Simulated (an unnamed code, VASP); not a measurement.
**Cross-check of WS2 (Tungstenite) between VASP and the unnamed code**

One calculation is typed for both programs; each brings its own data sets. How far apart do they land? The cell is taken from a series of runs on this material, whose earlier steps may have relaxed, scaled, displaced or heated it; both programs get it as it stands.

Calculated with the unnamed code; plane waves, with VASP 6.6.1 beside it; HSE06 form with 60 % exact exchange, screening 0.2078 1/A.

## Step 1: Starting point

Symmetry: P6_3/mmc, No. 194, hexagonal system. The conventional cell has a = 3.180 Å, b = 3.180 Å, c = 12.500 Å, α = 90.00°, β = 90.00°, γ = 120.00°. Nearest to W lie 6 S at 2.41 Å. Nearest to S lie 3 W at 2.41 Å. Farther neighbours and most contacts between anions are not listed.

## Step 2: unnamed code: G0W0 gap, HSE06 form with 60 % exact exchange, screening 0.2078 1/A

The unnamed code runs on its default PAW (the set named soft_2) files.

Quasiparticle shifts depend on high empty states and on the cores, so they are the hardest test of two PAW sets.

input.yaml reads:

```yaml
crystal:
  lattice:
    - [3.18, 0.0, 0.0]
    - [-1.59, 2.753960784, 0.0]
    - [0.0, 0.0, 12.5]
  atoms:
    - { symbol: W, position: [0.3333333333, 0.6666666667, 0.25] }
    - { symbol: W, position: [0.6666666667, 0.3333333333, 0.75] }
    - { symbol: S, position: [0.3333333333, 0.6666666667, 0.625] }
    - { symbol: S, position: [0.6666666667, 0.3333333333, 0.125] }
    - { symbol: S, position: [0.3333333333, 0.6666666667, 0.875] }
    - { symbol: S, position: [0.6666666667, 0.3333333333, 0.375] }
kpoints:
  mp_grid: { grid: [6, 6, 2] }
hamiltonian:
  xc:
    exchange: pbe
    correlation: pbe
    exx: { coeff: 0.6, omega: 0.2078 }
scf:
  occupations: { method: fixed }
gw:
  n_empty_bands: 456
  ecut_chi: 150.0
  qp_bands: [v2, c2]
  qp_kpoints: band_edges
  screening: { model: contour_deformation }
```

Started as:

```sh
$ dft run input.yaml --threads 3 --pin off --max-ram 64512MiB --backend cuda --devices 1 --max-vram 24GiB --events-out ev --progress --plain --runs-dir out
```

Numbers of over 12 decimals in the logs are rounded to 6 here.

What it wrote:

```text
GPUs: using 1 of 1 available (devices: 1).
Engine: dft, x86_64-unknown-linux-gnu
Pseudopotentials: kind: paw
Pseudopotential: W, paw, valence charge 14, recommended cutoff 420 eV (normal), W.paw
Pseudopotential: S, paw, valence charge 6, recommended cutoff 420 eV (normal), S.paw
Functional definition: unnamed
  parameter a_1 = 0.6
  parameter omega_1 = 0.2078/angstrom
  exchange = pbe_x + (-a_1)*pbe_x_sr(omega_1) + a_1*exact_x_sr(omega_1)
  correlation = pbe_c
davidson cushion auto → on  (no smearing: the cushion is to keep the highest requested band from converging to the state above it; pin scf.eigensolver.cushion to override)
device memory: the entry about to start is reckoned to put 1.1 GiB on a device that reports 61.8 GiB free (of which the cap on the GPU budget leaves the run 24.0 GiB)
GPU FFT provider: cuFFT
GPU libraries: cuBLAS 13.8.2, cuFFT 12.4.0, cuSOLVER 12.3.4
Crystal: 6 atoms, lattice volume = 109.470 Å³
Basis set: ecut = 420 eV, 2129 PW (Γ)
Bands: 32, of which v1, the nominal top of the filled ones, is band 26 counted from 1 (25 counted from 0)
Symmetry: 24 space group operations
Space group: P63/mmc (ITA 194), of the structure as read, at distance tolerance 4.8e-5 Å
k-points: 14 of 72
Non-local potential: W, projectors of the file, l = 0: 3, l = 1: 2, l = 2: 2, l = 3: 1
Non-local potential: S, projectors of the file, l = 0: 2, l = 1: 2, l = 2: 2
PAW form: soft (Blöchl's): semilocal exchange-correlation on the pseudo side does not see the compensation charge
PAW frozen core: W, regenerated for the run's functional, and the local potential with it (the file was generated under x = pbe(κ = 0.804, μ = 0.219515), c = pbe(β = 0.066725))
PAW frozen core: S, regenerated for the run's functional, and the local potential with it (the file was generated under x = pbe(κ = 0.804, μ = 0.219515), c = pbe(β = 0.066725))
PAW one-centre angular grid: W, 590 points (default); XC on 64 Gauss nodes
PAW one-centre angular grid: S, 110 points (default); XC on 64 Gauss nodes
Initial density: superposition of atomic densities (neutral atoms: chi_scale 0, normalization atom), corrected by the library's trained network
Initial wavefunctions: pseudopotential atomic-orbital guess
GPU buffer pool allocated for 51840 grid points (all kernels)
GPU transforms: local potential and band sums: pruned to the plane-wave sphere, on 24×24×90
Functional: x = pbe(κ = 0.804, μ = 0.219515), c = pbe(β = 0.066725), warm-up for x = pbe(κ = 0.804, μ = 0.219515) + 0.6 (exact − pbe) at short range (hse, ω = 0.2078 Å⁻¹), c = pbe(β = 0.066725)
SCF iter   1: F=—  HF=-24382.830451 eV  |F-HF|=—  |Δ(HF+E_count)|=         —  Δρ=9.69e-3  dr2=1.29e-1  ethr=1.77e-3  ⟨swp⟩=6.5  Hψ=1974  notcnv=0
preconditioner: auto → none  [insulator: Δε(μ)=1.014 eV  Ē_g=8.505 eV  n_scr=26 (ndim 8)  ℏωp=21.3 eV  f_vac=0.025]
SCF iter   2: F=—  HF=-24382.859210 eV  |F-HF|=—  |Δ(HF+E_count)|=   2.88e-2  Δρ=9.60e-3  dr2=3.34e-1  ethr=2.49e-4  ⟨swp⟩=4.0  Hψ=1417  notcnv=0  recentre
SCF iter   3: F=—  HF=-24382.809105 eV  |F-HF|=—  |Δ(HF+E_count)|=   5.01e-2  Δρ=4.43e-3  dr2=1.98e-2  ethr=2.49e-4  ⟨swp⟩=3.9  Hψ=1198  notcnv=0
iter 4 solved again at ethr=6.83e-7 eV; its pass at ethr=3.81e-5 eV (dr2=3.55e-4 eV) is discarded
SCF iter   4: F=—  HF=-24382.808745 eV  |F-HF|=—  |Δ(HF+E_count)|=   3.60e-4  Δρ=1.03e-3  dr2=3.56e-4  ethr=6.83e-7  ⟨swp⟩=3.9  Hψ=2471  notcnv=0  defer=1
SCF iter   5: F=-24382.809355 eV  HF=-24382.809341 eV  |F-HF|=1.36e-5  |Δ(HF+E_count)|=   5.96e-4  Δρ=2.47e-4  dr2=4.08e-5  ethr=6.83e-7  ⟨swp⟩=3.1  Hψ=1280  notcnv=0  defer=1
SCF 1 stopped early in 5 iterations: F = -24382.809355 eV  dr2 = 4.08e-5
  greatest PAW one-centre occupation: 0.998 electrons in one spin orbital (limit 2), on the W atom at site 1 (counted from 0), in its partial waves of l = 0
device memory: the entry about to start is reckoned to put 1.5 GiB (of the 1.5 GiB reckoned in all, the device holds 0.1 GiB already) on a device that reports 61.7 GiB free (of which the cap on the GPU budget leaves the run 23.9 GiB)
GPU FFT provider: cuFFT
GPU libraries: cuBLAS 13.8.2, cuFFT 12.4.0, cuSOLVER 12.3.4
Initial density: handed on by an earlier stage of this run
Initial wavefunctions: those handed on with the density
GPU buffer pool allocated for 51840 grid points (all kernels)
GPU transforms: local potential and band sums: pruned to the plane-wave sphere, on 24×24×90
Functional: x = pbe(κ = 0.804, μ = 0.219515) + 0.6 (exact − pbe) at short range (hse, ω = 0.2078 Å⁻¹), c = pbe(β = 0.066725)
[...]
Frozen-core exchange: fock
SCF iter   1: F=—  HF=-24393.090586 eV  |F-HF|=—  |Δ(HF+E_count)|=         —  Δρ=1.43e-5  dr2=1.60e-7  ethr=1.18e-8  ⟨swp⟩=3.4  Hψ=1170  notcnv=0
preconditioner: auto → none  [insulator: Δε(μ)=2.328 eV  Ē_g=11.800 eV  n_scr=26 (ndim 8)  ℏωp=21.3 eV  f_vac=0.023]
SCF iter   2: F=-24393.090586 eV  HF=-24393.090586 eV  |F-HF|=1.59e-8  |Δ(HF+E_count)|=   3.05e-8  Δρ=6.51e-6  dr2=2.25e-8  ethr=2.90e-10  ⟨swp⟩=3.9  Hψ=1276  notcnv=0  defer=1
SCF 4 converged in 2 iterations: F = -24393.090586 eV  dr2 = 2.25e-8
hybrid outer 3: dexx = +8.743e-8 eV, tail = 5.17e-8 eV, Δε = 5.11e-4 eV (about 1.32e-4 eV left of the loop's levels)
[...]
Exchange-term sweep: 11 of 14 (spin, k) points
Exchange-term sweep: 12 of 14 (spin, k) points
Exchange-term sweep: 13 of 14 (spin, k) points
Exchange-term sweep: 14 of 14 (spin, k) points
G₀W₀ screening: q 1/14
[... further progress lines ...]
hybrid SCF converged: 3 outer / 15 inner (+5 warm-up), last move |dexx| = 8.74e-8 eV, tail = 5.17e-8 eV
Stability not checked: this state was not tested for a lower state beside it, because the functional holds exact exchange (a hybrid, or Hartree-Fock), whose exchange loop this test does not read (fock_operator; see scf.lower_state_search)
Free energy (F): -24393.090586 eV
Frozen-core exchange: fock
Harris-Foulkes:  -24393.090586 eV  (|F-HF|=1.59e-8)
Internal energy: -24393.090586 eV  (E = F + TS)
E sigma→0 (E₀):  -24393.090586 eV
Fermi energy:    10.411748 eV
--- Per-component energies (eV) ---
  E_band       = -609.602753
  E_kinetic    = 1321.241230
  E_local      = -3601.823206  (includes V_loc(G=0)·N_el)
  E_nonlocal   = 117.287493
  E_hartree    = 1426.777098
  E_xc         = -477.415112
  E_vxc        = -426.615619  (∫ρ·V_xc dr)
  E_exx        = -303.597421  (= α·E_x^exact, valence–valence)
  E_paw        = -19673.148640  (= ΣΔE_a)
  E_vpaw       = -266.046780  (= ΣTr[D̂ρ^β])
  E_aug_tail   = -0.000114  (compensation charges beyond the density's cutoff)
  E_ewald      = -3187.763116
  E_core_change = -14.648798  (= ΣΔE_core)
  E_smearing   = -0.000000  (= −TS)
  E_closure    = -0.000000  (closes the sum)
  Σ components = -24393.090586   (vs F -24393.090586, Δ=3.64e-12)
--- Band table (eV; the first three rows and the last of 14) ---
  k-point 0: bands = [... 22 lower, 7.5608, 8.0818, 9.1130, 10.4117, 14.4178, 14.4178, 14.4504]
  k-point 1: bands = [... 22 lower, 7.5319, 7.5319, 10.0041, 10.0041, 14.4303, 14.4303, 14.4303]
  k-point 2: bands = [... 22 lower, 7.2971, 8.1954, 8.9447, 9.4215, 13.5053, 13.9862, 14.2300]
  k-point 13: bands = [... 22 lower, 6.2914, 6.2914, 9.7620, 9.7620, 12.7401, 12.7401, 14.9398]
  guard bands above this table: 3 of the run's 32 bands. The solve was not asked for them (output.publish_guard_bands: true or output.eigenvalues: true publishes all)
--- G₀W₀: contour deformation, 7 samples at zero and on the imaginary axis and 2 off it, 72 q-points, 456 empty bands' worth ---
  eigenvalues of the whole cell's RPA ε∞ on this k-mesh (on a slab, of 1 + 4πα/V) = 3.8976, 8.6855, 8.6855; static W/v taken at q = 0 is 0.120870
  bands read: the sum over 482 bands ends inside a degenerate multiplet in 1 slot, whose members it reads at an even weight; the widest, k=1: bands 481 to 484 (counted from 1) at 2/4 each
  gw.qp_kpoints: band_edges: 10 of 14 stored k-points solved, in 1 pass; an edge of the gap read off the rows below is read off those points alone
    valence top: of the k-points left out ik 6 came nearest to being solved in a further pass, in band 26 (counted from 1, as in the quasiparticle table): it holds the edge there only if its correction is more favourable than any solved in that band by at least 1.800 eV; those differ by 0.273 eV
    conduction bottom: of the k-points left out ik 4 came nearest to being solved in a further pass, in band 27 (counted from 1, as in the quasiparticle table): it holds the edge there only if its correction is more favourable than any solved in that band by at least 0.650 eV; those differ by 0.261 eV
    ik  band        ε_KS         Σx   Σc(E_QP)       V_xc       Z   E_QP_lin       E_QP  E_QP is
     0    25      9.1130   -18.2716     0.8036   -17.8226  0.8038     9.4666     9.4676  root
     0    26     10.4117   -19.4867     0.4825   -19.2659  0.8070    10.6731    10.6735  root
     0    27     14.4178   -13.5527    -3.9181   -17.1496  0.7981    14.0976    14.0966  root
     0    28     14.4178   -13.5527    -3.9181   -17.1496  0.7981    14.0976    14.0966  root
     1    25     10.0041   -19.1569     0.6512   -18.8135  0.8070    10.3113    10.3119  root
     1    26     10.0041   -19.1569     0.6512   -18.8135  0.8070    10.3113    10.3119  root
     1    27     14.4303   -13.3330    -4.0966   -17.0927  0.8057    14.0945    14.0935  root
     1    28     14.4303   -13.3330    -4.0966   -17.0927  0.8057    14.0945    14.0935  root
     2    25      8.9447   -18.8052     0.8928   -18.3349  0.8018     9.3658     9.3673  root
     2    26      9.4215   -19.1500     0.7632   -18.7561  0.8046     9.7898     9.7908  root
     2    27     13.5053   -12.7061    -3.8213   -16.2368  0.8092    13.2154    13.2147  root
     2    28     13.9862   -13.6716    -3.8956   -17.2807  0.8019    13.7005    13.6997  root
     3    25      9.2995   -19.1405     0.8390   -18.6963  0.8041     9.6932     9.6943  root
     3    26      9.2995   -19.1405     0.8390   -18.6963  0.8041     9.6932     9.6943  root
     3    27     13.8248   -13.0899    -3.9060   -16.6922  0.8061    13.5219    13.5211  root
     3    28     13.8248   -13.0899    -3.9060   -16.6922  0.8061    13.5219    13.5211  root
     8    25      8.5045   -19.2478     0.9993   -18.7237  0.7994     8.9778     8.9797  root
     8    26      8.5337   -19.2893     0.9857   -18.7875  0.7987     9.0155     9.0176  root
     8    27     12.8363   -12.4516    -3.6704   -15.8982  0.8148    12.6128    12.6124  root
     8    28     13.7584   -13.6736    -4.0064   -17.3899  0.8039    13.4691    13.4683  root
     9    25      8.5251   -19.2770     0.9915   -18.7640  0.7991     9.0015     9.0035  root
     9    26      8.5251   -19.2770     0.9915   -18.7640  0.7991     9.0015     9.0035  root
     9    27     13.2705   -12.9589    -3.8109   -16.5186  0.8110    13.0198    13.0193  root
     9    28     13.2705   -12.9589    -3.8109   -16.5186  0.8110    13.0198    13.0193  root
[...]
12    25      9.6719   -18.3818     0.3503   -18.2467  0.8098     9.8868     9.8872  root
    12    26      9.8641   -18.7774     0.2993   -18.6891  0.8095    10.0748    10.0751  root
    12    27     12.7399   -15.4029    -3.6143   -18.9412  0.8065    12.6639    12.6639  root
    12    28     12.7399   -15.4029    -3.6143   -18.9412  0.8065    12.6639    12.6639  root
    13    25      9.7620   -18.5531     0.3239   -18.4413  0.8097     9.9739     9.9742  root
    13    26      9.7620   -18.5531     0.3239   -18.4413  0.8097     9.9739     9.9742  root
    13    27     12.7401   -15.4068    -3.6143   -18.9451  0.8065    12.6642    12.6641  root
    13    28     12.7401   -15.4068    -3.6143   -18.9451  0.8065    12.6642    12.6641  root
```

It took 85 s on 1 × NVIDIA H100 80GB HBM3 (shared by up to 3 runs) with 3 threads of AMD EPYC 7R13 (Zen 3), shared host; peak memory 2.3 GiB.

## Correction: the share of exact exchange, and the frequency grid

Step 3, named below, is in a later part.

The two programs did not start from the same functional. The comparison was meant to have 60 % exact exchange, as the headings say and as the unnamed code was given, but the INCAR of VASP's run of step 3 has AEXX = 0.25. That is a valid input, so VASP had no reason to object, and the first comparison says nothing about the programs. The ground state, the empty bands and the GW step all have to be run again with the right share.

The frequency grid needs mending too. The log has this warning:

```text
 -----------------------------------------------------------------------------
|                                                                             |
|           W    W    AA    RRRRR   N    N  II  N    N   GGGG   !!!           |
|           W    W   A  A   R    R  NN   N  II  NN   N  G    G  !!!           |
|           W    W  A    A  R    R  N N  N  II  N N  N  G       !!!           |
|           W WW W  AAAAAA  RRRRR   N  N N  II  N  N N  G  GGG   !            |
|           WW  WW  A    A  R   R   N   NN  II  N   NN  G    G                |
|           W    W  A    A  R    R  N    N  II  N    N   GGGG   !!!           |
|                                                                             |
|     Automatic setting of frequency mesh for GW failed. Frequency mesh       |
|     properly not suitable for determining QP energies. Consider             |
|     increasing number of kpoints.                                           |
|                                                                             |
 -----------------------------------------------------------------------------
```

With NOMEGA = 64 and the range left to VASP, the grid reaches 246 eV, and near 10 eV its points lie 0.76 eV apart. Its first step, 0.86 eV, is too large beside a starting gap of 1.60 eV. The warning suggests more k points, but the grid itself can be refined on the same mesh. Unless CSHIFT is set, fewer frequencies also mean a wider broadening of the response, and a wide broadening shifts the quasiparticle levels.

The cure is more frequencies, with the end of the grid's dense part (OMEGAMAX) set by hand. CSHIFT is fixed as well, or the broadening would change with every grid. After a fresh ground state and empty bands, the GW step runs with these changes:

```diff
-AEXX = 0.25
+AEXX = 0.6
-HFSCREEN = 0.2
+HFSCREEN = 0.2078
-NOMEGA = 64
+NOMEGA = 384
+MAXMEM = 1400
+OMEGAMAX = 30
+CSHIFT = 0.2
```

MAXMEM only caps each rank's memory. Started by `mpirun -np 8 vasp_std`, it gives these band edges in OUTCAR:

```text
 k-point   1 :       0.0000    0.0000    0.0000
  band No.  KS-energies  QP-energies   sigma(KS)   V_xc(KS)     V^pw_x(r,r')   Z            occupation Imag(sigma)
    ...
     26       6.5592       6.8654     -15.4756     -15.8541     -16.0799       0.8092       2.0000       0.0058
    ...
 k-point   5 :       0.1667    0.1667    0.0000
  band No.  KS-energies  QP-energies   sigma(KS)   V_xc(KS)     V^pw_x(r,r')   Z            occupation Imag(sigma)
    ...
     27       9.0012       8.8041     -13.2526     -13.0109      -9.5625       0.8155       0.0000      -0.0346
```

All runs of the test:

| run | NOMEGA | OMEGAMAX (eV) | CSHIFT (eV) | spacing near 10 eV (eV) | grid warning | gap (eV) |
| --- | --- | --- | --- | --- | --- | --- |
| first run | 64 | default | default | 0.76 | yes | 1.745 |
| with AEXX mended | 64 | default | default | 0.92 | no | 2.021 |
| test | 192 | 30 | 0.4 | 0.30 | no | 1.950 |
| test | 192 | 30 | 0.2 | 0.30 | no | 1.944 |
| rerun | 384 | 30 | 0.2 | 0.15 | no | 1.939 |

Doubling the grid from 192 to 384 points moves the gap by 5 meV, and the warning is gone. Halving the broadening from 0.4 to 0.2 eV moves it by 6 meV. That leaves about 0.02 eV of doubt from the frequency integration. The first run was on 8 MPI ranks of Intel Xeon 6975P-C (Granite Rapids), shared host. The new runs used another build of VASP 6.6.1, on 8 MPI ranks of AMD EPYC (Zen 4) in a virtual machine, shared host.

The quasiparticle gap on this mesh is 1.94 eV, not 1.75 eV: the first set-up put it 0.19 eV (10 %) too low. The smallest direct gap goes from 2.47 to 2.58 eV. The reruns keep the bands, response cutoff and k mesh of the first, so they say nothing about convergence in those.

(Part 1 of 2 ends here.)

[Lines on the potential files, build, host, timing and source positions are cut from VASP's logs without a mark.]

[Logs are printed without paths, hosts, clocks, repeated set-up lines and the standing remarks that a program may print on its own settings, such as how far it seeks lower states.]

[Hosts, paths, dates, database ids (printed as entryN), source tags and the programs' standing remarks are cut or masked in the printed files.]

[VASP runs that did not converge can be left out without a line of their own.]
